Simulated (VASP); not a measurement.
## Ru: vibrations by perturbation theory with PBEsol

The system is Ru.

```
Ru
1.0
     2.71033    0.00000    0.00000
    -1.35517    2.34722    0.00000
     0.00000    0.00000    4.27733
Ru
2
Direct
  0.33333 0.66667 0.25000
  0.66667 0.33333 0.75000
```

```yaml
Program: VASP 6.6.1
Task: vibrations by perturbation theory
Functional: PBEsol
Potentials_or_basis: VASP PAW PBE potentials, release 64 (Ru_pv)
Cutoff: 520 eV
k_mesh: 18 × 18 × 10
Occupations: fermi-dirac, width 0.15 eV
Spin: no spin polarisation
Dipole_correction: no
Further_INCAR_settings: ALGO = Normal; EDIFF = 1e-08; IBRION = 8; NSW = 1
```

```yaml
Highest_phonon_frequency_at_Γ: 248 cm⁻¹
```

Phonon frequencies in cm⁻¹ (negative: imaginary):
| q point | frequencies |
| --- | --- |
| (0.000, 0.000, 0.000) | 0 0 0 194 194 248 |

It took 30 min on 1 thread of AMD EPYC 7R13 (shared host), peak memory 0.91 GiB.

Caveat: the cell stands under pressure or tension, which shifts response properties.

Checking the settings:

The output of the VASP run above holds a warning:

```
Your highest band is occupied at some k-points! Unless you are
performing a calculation for an insulator or semiconductor, without
unoccupied bands, you have included TOO FEW BANDS!! Please increase
the parameter NBANDS in file INCAR to ensure that the highest band
is unoccupied at all k-points. It is always recommended to include
a few unoccupied bands to accelerate the convergence of
molecular-dynamics runs (even for insulators or semiconductors),
since the presence of unoccupied bands improves wavefunction
prediction and helps to suppress 'band-crossings'.
```

With 18 bands the highest one wasn't always empty. A run without an empty band can't tell whether further states should be occupied, and if they should, its results are off.

The run was repeated with this line in the INCAR, and nothing else changed:

```
NBANDS = 26
```

The warning no longer appears.

|  | first run | second run |
| --- | --- | --- |
| highest mode of the calculated cell (cm⁻¹) | 248 | 248 |

Here the values hardly move, which could only be known by checking.

Both runs used VASP 6.6.1, the later one in a build with local bug fixes. The second took 5.6 min on one core of an Intel Xeon 6975P-C, on a shared host.

Launch command:

```sh
cat potpaw_PBE.64/Ru_pv/POTCAR > POTCAR
mpirun -np 1 vasp_std > vasp.out
```
